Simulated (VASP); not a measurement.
Runs of VASP 6.6.1 on MgO. The structure is that of space group P6_3/mmc (No. 194), or close to it. The cells are those of the table. 

| level | potentials or basis | cell | cutoff (eV) | second run | gap on the mesh (eV) | pressure (GPa) |
| --- | --- | --- | --- | --- | --- | --- |
| PBEsol | VASP PAW PBE potentials, release 64 (Mg, O) | a = 3.559, b = 3.559, c = 4.515 Å, angles 90.0, 90.0, 120.0°, 4 atoms | 520 | - | (a) | -11.5 |
| PBE | VASP PAW PBE potentials, release 64 (Mg, O) | a = 3.459, b = 3.459, c = 4.083 Å, angles 90.0, 90.0, 120.0°, 4 atoms | 520 | - | 3.65 | 10.2 |
| PBEsol | VASP PAW PBE potentials, release 64 (Mg, O) | a = 3.486, b = 3.486, c = 4.178 Å, angles 90.0, 90.0, 120.0°, 4 atoms | 520 | - | 3.31 | (c) |
| PBEsol | VASP PAW PBE potentials, release 64 (Mg, O) | a = 3.445, b = 3.445, c = 3.878 Å, angles 90.0, 90.0, 120.0°, 4 atoms | 520 | - | (b) | 19.3 |
| LDA | VASP PAW LDA potentials, release 64 (Mg_sv, O) | a = 3.518, b = 3.518, c = 4.216 Å, angles 90.0, 90.0, 120.0°, 4 atoms | 600 | valence_matched | 3.21 | -7.0 |
| LDA | VASP PAW LDA potentials, release 64 (Mg, O) | a = 3.518, b = 3.518, c = 4.216 Å, angles 90.0, 90.0, 120.0°, 4 atoms | 520 | - | 3.20 | -8.9 |

Alike in all rows: task single point; no spin polarisation; k mesh 9 × 9 × 6; smearing gaussian 0.02 eV.

Estimate the missing entries.

(a) 2.65; (b) 3.83; (c) 1.1.

Caveats: the PAW data sets were made with another functional, which shifts forces and pressure a little (some runs); the cutoff is under 1.25 times the usual one of these potentials, so pressure, stress and relaxed cells hold a basis-set (Pulay) error (some runs).

The runs don't all hold the same shells in valence.

Follow-up:

A setting needs another look in one of the VASP runs behind these results (MgO, LDA, 9×9×6 mesh, Mg_sv). ENCUT = 600 eV leaves little margin over the default cutoff (ENMAX) of the Mg_sv potential. An incomplete basis shows most in the stress, where it acts as a false pressure (Pulay stress), and so also in a relaxed cell. The usual choice for stresses is about 1.3 times the largest ENMAX.

The run was repeated with this line in the INCAR, and nothing else changed:

```
ENCUT = 650
```

|  | first run | second run |
| --- | --- | --- |
| pressure (GPa) | -7.02 | -7.32 |
| gap on the k mesh (eV) | 3.21 | 3.21 |

With the change the pressure falls by 0.30 GPa. As far as this setting goes, the second run's values are the better ones. The other settings and the input cell are as before, and weren't tested.

Both runs used VASP 6.6.1, the later one in a build with local bug fixes that don't change this comparison. The second took 31 s on one core of an Intel Xeon 6975P-C, on a shared host.

Launch command of the runs: `mpirun -np 1 vasp_std > vasp.out`
